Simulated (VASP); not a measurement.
# A VASP study of HfN2 (PBEsol): structure first, properties next, part 3 of 6

Wanted: the relaxed cell of HfN2 and its properties. The cell is invented: it takes the structure of a Materials Project entry for WN2 (space group 187 there), with some of its atoms replaced by other elements, volume scaled by an estimate. It may not be a known or stable phase.

VASP 6.6.1, plane waves and PAW; the level of theory is named at each step.

So far. Step 3 (Second relaxation): It ends with a largest force of 0.001 eV/Å and a pressure of -0.02 GPa. Step 4 (Single point with fields (PBEsol)): In this run the pressure is 0.01 GPa, small enough to go on; single stress components reach 0.02 GPa.

## Step 5: Band structure (PBEsol)

Level of this step: PBEsol; plane waves and PAW (Hf_pv, N); invented cell (VASP).

Levels along the symmetry lines show where the bands peak and cross; KPOINTS_OPT computes them in the converged potential.

INCAR reads:

```
SYSTEM = HfN2
PREC = Accurate
ENCUT = 520
EDIFF = 1E-06
NELM = 100
ISMEAR = 0
SIGMA = 0.05
LREAL = .FALSE.
ALGO = Normal
GGA = PS
LORBIT = 11
LWAVE = .FALSE.
LCHARG = .FALSE.
```

POSCAR reads:

```
HfN2
1.0
    3.2267951798     -0.0000001142      0.0000000000
   -1.6133982797      2.7944862001      0.0000000000
    0.0000000000      0.0000000000      3.7742408865
Hf N
1 2
Direct
    0.6666666700      0.3333333300      0.5000000000
    0.0000000000      0.0000000000      0.8118065567
    0.0000000000      0.0000000000      0.1881934433
```

KPOINTS reads:

```
Automatic mesh
0
Gamma
8 8 6
0 0 0
```

KPOINTS_OPT reads:

```
Line mode
16
Line-mode
Reciprocal
  0.00000000   0.00000000   0.00000000 GAMMA
  0.50000000   0.00000000   0.00000000 M

  0.50000000   0.00000000   0.00000000 M
  0.33333333   0.33333333   0.00000000 K

  0.33333333   0.33333333   0.00000000 K
  0.00000000   0.00000000   0.00000000 GAMMA

  0.00000000   0.00000000   0.00000000 GAMMA
  0.00000000   0.00000000   0.50000000 A

  0.00000000   0.00000000   0.50000000 A
  0.50000000   0.00000000   0.50000000 L

  0.50000000   0.00000000   0.50000000 L
  0.33333333   0.33333333   0.50000000 H

  0.33333333   0.33333333   0.50000000 H
  0.00000000   0.00000000   0.50000000 A

  0.50000000   0.00000000   0.50000000 L
  0.50000000   0.00000000   0.00000000 M

  0.33333333   0.33333333   0.00000000 K
  0.33333333   0.33333333   0.50000000 H
```

PAW data sets: Hf_pv and N (PBE family, release 64).

On the command line:

```console
$ mpirun -np 1 vasp_std
```

The log of the run:

```text
[... set-up lines as in an earlier step ...]
 entering main loop
       N       E                     dE             d eps       ncg     rms          rms(c)
[... 13 cycles as in an earlier step ...]
   1 F= -.30268616E+02 E0= -.30268168E+02  d E =-.895626E-03
 Start KPOINTS_OPT (optional k-point list driver)
k-point batch [1-40\144]
       N       E                     dE             ncg
DAV:   1    -0.318069846421E+04   -0.26244E+05     1120
DAV:   2    -0.666660749240E+04   -0.34859E+04     1424
DAV:   3    -0.679472360612E+04   -0.12812E+03     1528
DAV:   4    -0.679583189730E+04   -0.11083E+01     1306
DAV:   5    -0.679584791284E+04   -0.16016E-01     1558
DAV:   6    -0.679584831419E+04   -0.40136E-03     1306
DAV:   7    -0.679584832701E+04   -0.12817E-04     1542
DAV:   8    -0.679584832742E+04   -0.40830E-06      932
[...]
k-point batch [121-144\144]
       N       E                     dE             ncg
DAV:   1     0.862454272186E+04   -0.21781E+05      672
DAV:   2     0.653848773482E+04   -0.20861E+04      846
DAV:   3     0.646300142125E+04   -0.75486E+02      942
DAV:   4     0.646241500573E+04   -0.58642E+00      812
DAV:   5     0.646240506925E+04   -0.99365E-02      948
DAV:   6     0.646240480112E+04   -0.26813E-03      816
DAV:   7     0.646240479194E+04   -0.91879E-05      938
DAV:   8     0.646240479161E+04   -0.32704E-06      638
```

The job ended after 41 s (1 MPI rank of Intel Xeon Platinum 8488C (Sapphire Rapids), shared host; peak memory 0.17 GiB).

OUTCAR, selected parts (step 5):

```text
   NELECT =      20.0000    total number of electrons

 E-fermi :   5.7975

[... 20 parts as in an earlier step ...]

[... 2 further parts left out ...]
```

Spin-orbit coupling is off here; it can split and shift levels that hold much weight on Hf by tenths of an eV or more.

The electronic bands at the labelled points (eV, zero at the Fermi level; # counts the bands kept in this run):

| point | #2 | #3 | #4 | #5 | #6 | #7 |
| --- | --- | --- | --- | --- | --- | --- |
| Γ | -5.16 | -5.16 | -0.46 | -0.46 | 0.50 | 3.31 |
| 0.47 of the way | -6.40 | -4.80 | -1.13 | -0.60 | 0.25 | 3.20 |
| M | -6.98 | -4.43 | -1.77 | -0.99 | -0.07 | 4.25 |
| 0.47 of the way | -6.95 | -4.95 | -2.68 | 0.05 | 0.22 | 3.41 |
| K | -6.71 | -5.74 | -3.21 | 0.70 | 0.85 | 2.33 |
| 0.47 of the way | -6.76 | -4.83 | -1.94 | -0.11 | 0.07 | 3.45 |
| Γ | -5.16 | -5.16 | -0.46 | -0.46 | 0.50 | 3.31 |
| 0.47 of the way | -4.88 | -4.88 | -1.44 | -1.44 | 1.02 | 3.19 |
| A | -4.34 | -3.59 | -2.55 | -2.55 | 0.57 | 4.36 |
| 0.47 of the way | -4.88 | -3.93 | -3.43 | -1.61 | 1.51 | 4.21 |
| L | -5.42 | -4.24 | -3.40 | -0.20 | 1.54 | 4.96 |
| 0.47 of the way | -5.22 | -4.34 | -3.05 | -0.59 | 1.75 | 4.36 |
| H | -4.89 | -4.64 | -2.06 | -1.61 | 1.92 | 4.31 |
| 0.47 of the way | -5.15 | -4.01 | -3.50 | -1.16 | 1.96 | 4.05 |
| A | -4.34 | -3.59 | -2.55 | -2.55 | 0.57 | 4.36 |
| jump to L | -5.42 | -4.24 | -3.40 | -0.20 | 1.54 | 4.96 |
| 0.47 of the way | -6.14 | -5.06 | -2.07 | -0.85 | 0.68 | 4.79 |
| M | -6.98 | -4.43 | -1.77 | -0.99 | -0.07 | 4.25 |
| jump to K | -6.71 | -5.74 | -3.21 | 0.70 | 0.85 | 2.33 |
| 0.53 of the way | -5.93 | -5.91 | -2.19 | -0.68 | 1.34 | 3.23 |
| H | -4.89 | -4.64 | -2.06 | -1.61 | 1.92 | 4.31 |

Of the projections kept (Hf, N), the largest for each band there, as a share of the weight inside these atoms' spheres; weight between the spheres isn't counted:

| point | #2 | #3 | #4 | #5 | #6 | #7 |
| --- | --- | --- | --- | --- | --- | --- |
| Γ | N 0.70 | N 0.70 | N 0.64 | N 0.64 | Hf 0.84 | Hf 0.51 |
| M | N 0.69 | N 0.83 | N 0.54 | N 0.66 | Hf 0.93 | Hf 0.79 |
| K | N 0.72 | N 0.73 | Hf 0.52 | N 0.78 | Hf 0.87 | Hf 0.89 |
| Γ | N 0.70 | N 0.70 | N 0.64 | N 0.64 | Hf 0.84 | Hf 0.51 |
| A | N 0.84 | N 0.90 | Hf 0.55 | Hf 0.55 | Hf 0.76 | Hf 0.92 |
| L | N 0.73 | N 0.85 | Hf 0.53 | N 0.69 | Hf 0.75 | Hf 0.70 |

The electronic bands as a text plot (rows in eV, shown from -8.0 to 2.3 only):

```
    2.1 |           *                        *****
    1.7 |                            ********     *   *        **
    1.3 |                       *   *              *   *     **
    0.8 | *         *      *  ** * *                *   *   *
    0.4 |* **     ** **  ** **    *                  *   *  *
    0.0 |    *****     **                *            *   ** *
   -0.5 |****    *       *****         ** **           *
   -0.9 |  * ****         **  *             *  **       *  *  *
   -1.3 |   **           *     *      *       *  **      **    *
   -1.8 |     ***       *            *       *     *     ***   **
   -2.2 |        *              *   *        **     *   *     * *
   -2.6 |         *   **         ***        *        * *     *
   -3.0 |          ***              *      *   *    *       *
   -3.5 |                         ** ******     *******
   -3.9 |                        *  ***          ***
   -4.3 |     ***                ***   ******  **   ***    *
   -4.8 |  ***   *     ***     **   **       **    **    **     *
   -5.2 |**       *   *   *****      **** ***  *****  ***      *
   -5.6 | *        ***     *          *  *        *     *   *
   -6.1 |  *              *    *       *         *           **
   -6.5 |   *            *              ****    *     ****  ***
   -6.9 |    ************                   ****         *** * **
   -7.4 |                                                   *
   -7.8 |         ******      *                           *
         Γ      M   K       Γ     A      L   H       A|L  M|K   H
```

There is no gap at this level.

## Step 6: Density of states (PBEsol)

A density of states needs more k-points than a total energy, and tetrahedra (ISMEAR = -5) or a smearing that fits the mesh; LORBIT projects the states on the PAW spheres. The mesh is finer than in the run before.

Changes to INCAR since step 5:

```diff
@@ -5,3 +5,3 @@
 NELM = 100
-ISMEAR = 0
+ISMEAR = -5
 SIGMA = 0.05
@@ -13 +13,2 @@
 LCHARG = .FALSE.
+NEDOS = 2001
```

POSCAR is that of step 5.

KPOINTS reads:

```
Automatic mesh
0
Gamma
12 12 9
0 0 0
```

On the command line:

```console
$ mpirun -np 1 vasp_std
```

The log of the run:

```text
[... set-up lines as in an earlier step ...]
 entering main loop
       N       E                     dE             d eps       ncg     rms          rms(c)
DAV:   1     0.649825276134E+02    0.64983E+02   -0.11347E+04  2660   0.139E+03
DAV:   2    -0.303715906658E+02   -0.95354E+02   -0.93510E+02  3312   0.294E+02
DAV:   3    -0.341534839058E+02   -0.37819E+01   -0.37746E+01  3632   0.530E+01
DAV:   4    -0.341820166388E+02   -0.28533E-01   -0.28527E-01  3184   0.496E+00
DAV:   5    -0.341824055570E+02   -0.38892E-03   -0.38888E-03  3644   0.522E-01    0.556E+01
DAV:   6    -0.305137795555E+02    0.36686E+01   -0.22998E+01  3212   0.273E+01    0.463E+01
DAV:   7    -0.303314601467E+02    0.18232E+00   -0.23412E+00  3176   0.995E+00    0.260E+01
DAV:   8    -0.303014926927E+02    0.29967E-01   -0.70569E-01  3500   0.515E+00    0.399E+00
DAV:   9    -0.302730068686E+02    0.28486E-01   -0.17346E-01  3200   0.245E+00    0.151E+00
DAV:  10    -0.302723014316E+02    0.70544E-03   -0.94485E-03  3446   0.687E-01    0.138E-01
DAV:  11    -0.302723843239E+02   -0.82892E-04   -0.52112E-04  3278   0.185E-01    0.147E-01
DAV:  12    -0.302723810931E+02    0.32308E-05   -0.19492E-05  3236   0.399E-02    0.254E-02
DAV:  13    -0.302723936074E+02   -0.12514E-04   -0.23849E-06  2652   0.993E-03    0.637E-03
DAV:  14    -0.302723983374E+02   -0.47300E-05   -0.71663E-07  1672   0.593E-03    0.415E-03
DAV:  15    -0.302723985274E+02   -0.19000E-06   -0.82665E-08  1402   0.248E-03
   1 F= -.30272399E+02 E0= -.30272399E+02  d E =0.000000E+00
 -----------------------------------------------------------------------------
|                                                                             |
|           W    W    AA    RRRRR   N    N  II  N    N   GGGG   !!!           |
|           W    W   A  A   R    R  NN   N  II  NN   N  G    G  !!!           |
|           W    W  A    A  R    R  N N  N  II  N N  N  G       !!!           |
|           W WW W  AAAAAA  RRRRR   N  N N  II  N  N N  G  GGG   !            |
|           WW  WW  A    A  R   R   N   NN  II  N   NN  G    G                |
|           W    W  A    A  R    R  N    N  II  N    N   GGGG   !!!           |
|                                                                             |
|     Tetrahedron method does not include variations of the Fermi             |
|     occupations, so forces and stress will be inaccurate. We suggest        |
|     using a different smearing scheme ISMEAR = 1 or 2 for metals in         |
|     relaxations.                                                            |
|                                                                             |
 -----------------------------------------------------------------------------
```

Run time: 33 s. Hardware: 1 MPI rank; peak memory 0.18 GiB.

From OUTCAR (step 6):

```text
   k-points           NKPTS =     95   k-points in BZ     NKDIM =     95   number of bands    NBANDS=     14

   NELECT =      20.0000    total number of electrons

 E-fermi :   5.8908

 k-point     1 :       0.0000    0.0000    0.0000
  band No.  band energies     occupation
    ...
      6      -3.3208      2.00000
      7       0.6344      2.00000
      8       0.6344      2.00000
      9       5.3303      2.00000
     10       5.3303      2.00000
     11       6.2917      0.00000
     12       9.1098      0.00000
     13       9.7740      0.00000
     14       9.7740      0.00000

  Total        0.0228945      0.0228945     -0.1403441     -0.0000000     -0.0000000      0.0000000
  in kB        1.0778013      1.0778009     -6.6069633     -0.0000003     -0.0000000      0.0000000
  external PRESSURE =      -1.4837870 kB  Pullay stress =       0.0000000 kB

 POSITION                                       TOTAL-FORCE (eV/Angst)
 -----------------------------------------------------------------------------------
      1.61340      0.93150      1.88712         0.000000      0.000000      0.000000
      0.00000      0.00000      3.06395        -0.000000     -0.000000      0.057864
      0.00000      0.00000      0.71029        -0.000000      0.000000     -0.057864
 -----------------------------------------------------------------------------------
    total drift:                               -0.000027      0.000016      0.000000

  FREE ENERGIE OF THE ION-ELECTRON SYSTEM (eV)
  ---------------------------------------------------
  free  energy   TOTEN  =       -30.2723985274 eV

  energy  without entropy=      -30.2723985274  energy(sigma->0) =      -30.27239853

[... 6 parts as in an earlier step ...]

[... 10 further parts left out ...]
```

With tetrahedra the forces and stress of a metal are not exact derivatives of the energy.

Numbers from this step:

```yaml
scf_cycles: 15
irreducible_k_points: 95
fermi_energy: 5.891 eV
pressure: -0.1484 GPa
dos_at_the_fermi_level_one_point_of_the_energy_grid: 0.8259 states/eV/cell
```

The density of states has structure finer than the step of the table below, so its rows give means over 1 eV, whole bins alone (the curve runs from -12.0 to 3.86 eV). Peaks (eV: height): total -7.0: 2.81, -6.7: 2.95, -5.4: 3.35, -5.0: 4.69; N p -6.7: 1.28, -5.4: 1.73, -5.0: 2.52, -0.9: 1.33; Hf d -5.4: 0.397, -5.0: 0.521, -1.0: 0.443, 1.0: 0.769; Hf p -7.0: 0.206, -5.0: 0.206, -2.4: 0.206, -0.9: 0.294; N s -10.9: 0.633.

States under -12.0 eV and over 3.9 eV are left out. Table of density of states by energy, zero at the Fermi level; means over each step; values in states/eV/cell:

| energy (eV) | total | N p | Hf d | Hf p | N s |
| --- | --- | --- | --- | --- | --- |
| -11 | 0.700 | 0.0646 | 0.0644 | 0.0282 | 0.379 |
| -10 | 0.0409 | 0.00370 | 0.00162 | 0.00287 | 0.0232 |
| -9 | 0.0333 | 0.0164 | 0.00237 | 9.5e-4 | 0.00178 |
| -8 | 0.489 | 0.243 | 0.0469 | 0.0220 | 0.0231 |
| -7 | 1.57 | 0.688 | 0.148 | 0.0872 | 0.0396 |
| -6 | 1.28 | 0.613 | 0.152 | 0.0536 | 0.0342 |
| -5 | 2.41 | 1.29 | 0.263 | 0.0994 | 0.0339 |
| -4 | 0.217 | 0.132 | 0.0149 | 0.0122 | 0.00844 |
| -3 | 0.888 | 0.311 | 0.175 | 0.0822 | 0.00479 |
| -2 | 1.21 | 0.478 | 0.306 | 0.0923 | 0.00342 |
| -1 | 1.66 | 0.789 | 0.320 | 0.152 | 0.00594 |
| 0 | 0.714 | 0.164 | 0.274 | 0.0608 | 0.00382 |
| 1 | 1.15 | 0.134 | 0.616 | 0.0397 | 0.0275 |
| 2 | 0.359 | 0.0502 | 0.200 | 0.0118 | 0.00912 |
| 3 | 0.464 | 0.0778 | 0.190 | 0.0184 | 0.0121 |

Force by atom:

| atom | x (eV/Å) | y (eV/Å) | z (eV/Å) | size |
| --- | --- | --- | --- | --- |
| Hf1 | 0.0000 | 0.0000 | 0.0000 | 0.0000 |
| N2 | 0.0000 | 0.0000 | 0.0579 | 0.0579 |
| N3 | 0.0000 | 0.0000 | -0.0579 | 0.0579 |

The finer mesh and the other smearing move the Fermi level by +0.09 eV from the 8×8×6 run, one measure of the sampling error in the zero of the bands above. Of the states within 0.3 eV of the Fermi level, the largest shares in the PAW spheres are Hf d 40 %, N p 20 % and Hf p 9 %. The rest lies in smaller channels or between the spheres.

## A fault in the set-up: LASPH was left off

The input of the density-of-states run in step 6 doesn't set LASPH, which is off by default. Inside the PAW spheres, exchange and correlation then miss part of what the density's non-spherical shape contributes. That usually matters most for d and f shells, such as those of Hf, and VASP doesn't warn of it.

The rerun turns LASPH on. Its thresholds are tighter too, and the first input is also run with tightened thresholds, to tell their effect from the setting's. Changes to INCAR:

```diff
-EDIFF = 1E-06
+EDIFF = 1E-08
-NELM = 100
+NELM = 300
+KPAR = 2
+LASPH = .TRUE.
```

KPAR shares the k points among the ranks. Started by `mpirun -np 2 vasp_std`, it ends with:

```text
DAV:  19    -0.302807089062E+02    0.63849E-07   -0.47098E-11  1396   0.490E-05    0.472E-05
DAV:  20    -0.302807089344E+02   -0.28266E-07   -0.12824E-11  1384   0.285E-05    0.640E-06
DAV:  21    -0.302807089371E+02   -0.26766E-08   -0.30176E-12  1366   0.107E-05
   1 F= -.30280709E+02 E0= -.30280709E+02  d E =0.000000E+00
```

The runs of the test:

| run | LASPH | pressure (GPa) | largest force (eV/Å) | wall time |
| --- | --- | --- | --- | --- |
| first run | off | -0.15 | 0.058 | 33 s |
| tighter thresholds | off | -0.15 | 0.058 | 28 s |
| rerun | on | -0.14 | 0.030 | 39 s |

The first run was on 1 MPI rank of Intel Xeon Platinum 8488C (Sapphire Rapids), shared host. The new runs used another build of VASP 6.6.1, on 2 MPI ranks of AMD EPYC (Zen 4) in a virtual machine, shared host.

The largest force goes from 0.058 to 0.030 eV/Å. Single force components change by up to 0.027 eV/Å. The new values replace the first ones. The other numbers above are still those of the first settings.

[end of part 3 of 6]

[Lines on the potential files, build, host, timing and source positions are cut from VASP's logs without a mark.]

[Logs are printed without paths, hosts, clocks, repeated set-up lines and the standing remarks that a program may print on its own settings, such as how far it seeks lower states.]

[Hosts, paths, dates, database ids (printed as entryN), source tags and the programs' standing remarks are cut or masked in the printed files.]

[In band tables of VASP the shares of atoms and orbitals are scaled to a sum of 1 inside the atoms' spheres.]
